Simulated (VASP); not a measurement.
Runs of VASP 6.6.1 on MgCd3O2. The structure is that of space group P-3m1 (No. 164), or close to it. The cells are those of the table. 

```csv
task,potentials or basis,cell,k mesh,cutoff (eV),smearing,second run,gap on the mesh (eV),pressure (GPa),largest force (eV/Å)
relaxation of shape and atoms at fixed volume,"VASP PAW PBE potentials, release 64 (Mg, Cd, O)","relaxed from a = 3.116, b = 3.116, c = 9.823 Å, angles 90.0, 90.0, 120.0°, 6 atoms",12 × 12 × 4,600,gaussian 0.1 eV,-,none,10.5,-
relaxation of shape and atoms at fixed volume,"VASP PAW PBE potentials, release 64 (Mg, Cd, O)","relaxed from a = 3.153, b = 3.153, c = 9.910 Å, angles 90.0, 90.0, 120.0°, 6 atoms",12 × 12 × 4,600,gaussian 0.1 eV,-,none,6.5,0.01
single point,"VASP PAW PBE potentials, release 64 (Mg, Cd, O)","a = 3.222, b = 3.222, c = 10.183 Å, angles 90.0, 90.0, 120.0°, 6 atoms",6 × 6 × 2,520,gaussian 0.2 eV,-,none,-0.1,0.10
single point,"VASP PAW PBE potentials, release 64 (Mg_sv, Cd_sv_GW, O)","a = 3.222, b = 3.222, c = 10.183 Å, angles 90.0, 90.0, 120.0°, 6 atoms",6 × 6 × 2,600,gaussian 0.2 eV,valence_matched,none,(a),0.05
relaxation of cell and atoms,"VASP PAW PBE potentials, release 64 (Mg, Cd, O)","relaxed from a = 3.300, b = 3.300, c = 10.800 Å, angles 90.0, 90.0, 120.0°, 6 atoms",6 × 6 × 2,600,gaussian 0.2 eV,-,none,-0.1,0.03
```

Alike in all rows: level PBE; no spin polarisation.

Problem. Estimate the missing entries.

Solution. (a) -1.1.

Caveats: some runs use coarse meshes; the cutoff is under 1.25 times the usual one of these potentials, so pressure, stress and relaxed cells hold a basis-set (Pulay) error (some runs); the relaxation stopped at a loose force limit of 0.08 eV/Å, so its end isn't a converged minimum (some runs).

A k mesh can miss the band edges, and the runs leave out spin-orbit coupling on Cd.

A gap of «none» marks levels without a gap at the run's occupations.

The runs don't all hold the same shells in valence.

Refining the calculation:

A setting needs another look in one of the VASP runs behind these results (MgCd3O2, PBE, 6×6×2 mesh, Mg_sv Cd_sv_GW). ENCUT = 600 eV leaves little margin over the default cutoff (ENMAX) of the Mg_sv potential. An incomplete basis shows most in the stress, where it acts as a false pressure (Pulay stress), and so also in a relaxed cell. The usual choice for stresses is about 1.3 times the largest ENMAX.

So the calculation was run again with this line in the INCAR, and nothing else changed:

```
ENCUT = 650
```

|  | first run | second run |
| --- | --- | --- |
| pressure (GPa) | -1.09 | -0.69 |

With the change the pressure rises by 0.40 GPa. As far as this setting goes, the second run's values are the better ones. The other settings and the input cell are as before, and weren't tested.

Both runs used VASP 6.6.1, the later one in a build with local bug fixes that don't change this comparison. The second took 74 s on one core of an Intel Xeon 6975P-C, on a shared host.

The runs were launched with `mpirun -np 1 vasp_std > vasp.out`.
